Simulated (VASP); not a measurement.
**MgCdO: relaxation of cell and atoms with PBE**

Crystal: MgCdO.

```
CELL_PARAMETERS angstrom
3.77915 0.00000 0.00000
-1.88957 3.27284 0.00000
0.00000 0.00000 3.70049
ATOMIC_POSITIONS crystal
Mg 0.00000 0.00000 0.50000
Cd 0.33333 0.66667 0.00000
O 0.66667 0.33333 0.00000
```

| Property | Result |
| --- | --- |
| Program | VASP 6.6.1 |
| Task | relaxation of cell and atoms |
| Functional | PBE |
| Potentials or basis | VASP PAW PBE potentials, release 64 (Mg_sv, Cd_sv_GW, O) |
| Cutoff | 600 eV |
| k mesh | 6 × 6 × 6 |
| Occupations | gaussian, width 0.1 eV |
| Spin | no spin polarisation |
| Dipole correction | no |
| Further INCAR settings | ALGO = Normal; EDIFF = 1e-07; IBRION = 2; EDIFFG = -0.04; NSW = 90; ISIF = 3 |

- Relaxed volume: 16.77 Å³/atom
- Relaxed cell: a = 3.925 Å, b = 3.925 Å, c = 3.771 Å, α = 90.00°, β = 90.00°, γ = 120.00°
- Space group after relaxing (to 0.05 Å): P-6m2 (No. 187)
- Energy gained by relaxing: 47.9 meV/atom
- Ionic steps: 3
- Pressure after relaxing: 0.1 GPa
- Band gap on the k mesh: zero (band 18 reaches 5.22 eV, above the bottom of band 19 at 4.28 eV)

Stress tensor (GPa, compression positive):
```
-0.02  0.00  0.00
 0.00 -0.02  0.00
 0.00  0.00  0.24
```

The path:
| step | energy change (eV) | largest force (eV/Å) | pressure (GPa) | volume (Å³) |
| --- | --- | --- | --- | --- |
| 1 | 0.0000 | 0.0000 | 10.13 | 45.77 |
| 2 | -0.1191 | 0.0000 | -3.29 | 52.45 |
| 3 | -0.1436 | 0.0000 | 0.07 | 50.31 |

Final structure:
```yaml
crystal:
  lattice:
    - [3.92494, 0.00000, 0.00000]
    - [-1.96247, 3.39910, 0.00000]
    - [0.00000, 0.00000, 3.77135]
  atoms:
    - { symbol: Mg, position: [0.00000, 0.00000, 0.50000] }
    - { symbol: Cd, position: [0.33333, 0.66667, 0.00000] }
    - { symbol: O, position: [0.66667, 0.33333, 0.00000] }
```

Levels at points of the mesh, in eV from the Fermi level:
```
           k point  band 14  band 15  band 16  band 17  band 18  band 19  band 20  band 21  band 22
(0.00, 0.00, 0.00)    -8.56    -4.95    -3.07    -2.53    -2.53     4.81     4.81     5.16     5.19
(0.50, 0.00, 0.00)    -8.54    -6.35    -3.82    -2.44    -1.15     0.82     5.05     5.26     5.50
(0.00, 0.00, 0.50)    -8.31    -5.53    -2.42    -2.42    -2.21     0.05     7.17     7.17     7.71
(0.50, 0.00, 0.50)    -8.44    -5.26    -3.60    -3.52    -1.05     1.61     2.54     3.01     5.92
```

Wall time 2.1 min on 1 thread of AMD EPYC 9R45 (Zen 5), on a shared host, peak memory 0.18 GiB.

Caveat: the cutoff is under 1.25 times the usual one of these potentials, so pressure, stress and relaxed cells hold a basis-set (Pulay) error.

A closer look at the VASP input:

A setting needs another look in the VASP run above. ENCUT = 600 eV leaves little margin over the default cutoff (ENMAX) of the Mg_sv potential. An incomplete basis shows most in the stress, where it acts as a false pressure (Pulay stress), and so also in a relaxed cell. The usual choice for stresses is about 1.3 times the largest ENMAX.

So the calculation was run again with this line in the INCAR, all else as before:

```
ENCUT = 650
```

|  | first run | second run |
| --- | --- | --- |
| relaxed volume per atom (Å³) | 16.77 | 16.89 |
| relaxed length of the first cell vector (Å) | 3.925 | 3.936 |
| relaxed length of the third cell vector (Å) | 3.771 | 3.778 |

With the change the relaxed volume per atom grows by 0.12 Å³ (0.7 %). As far as this setting goes, the second run's values are the better ones. But the second run ends far from its input cell, whose plane waves it kept, so it should be relaxed again from there. The other settings and the input cell are as before, and weren't tested.

Both runs used VASP 6.6.1, the later one in a build with local bug fixes that don't change this comparison. The second took 93 s on one core of an Intel Xeon 6975P-C, on a shared host.

The calculation was started with:

```sh
cat potpaw_PBE.64/Mg_sv/POTCAR potpaw_PBE.64/Cd_sv_GW/POTCAR potpaw_PBE.64/O/POTCAR > POTCAR
mpirun -np 1 vasp_std > vasp.out
```
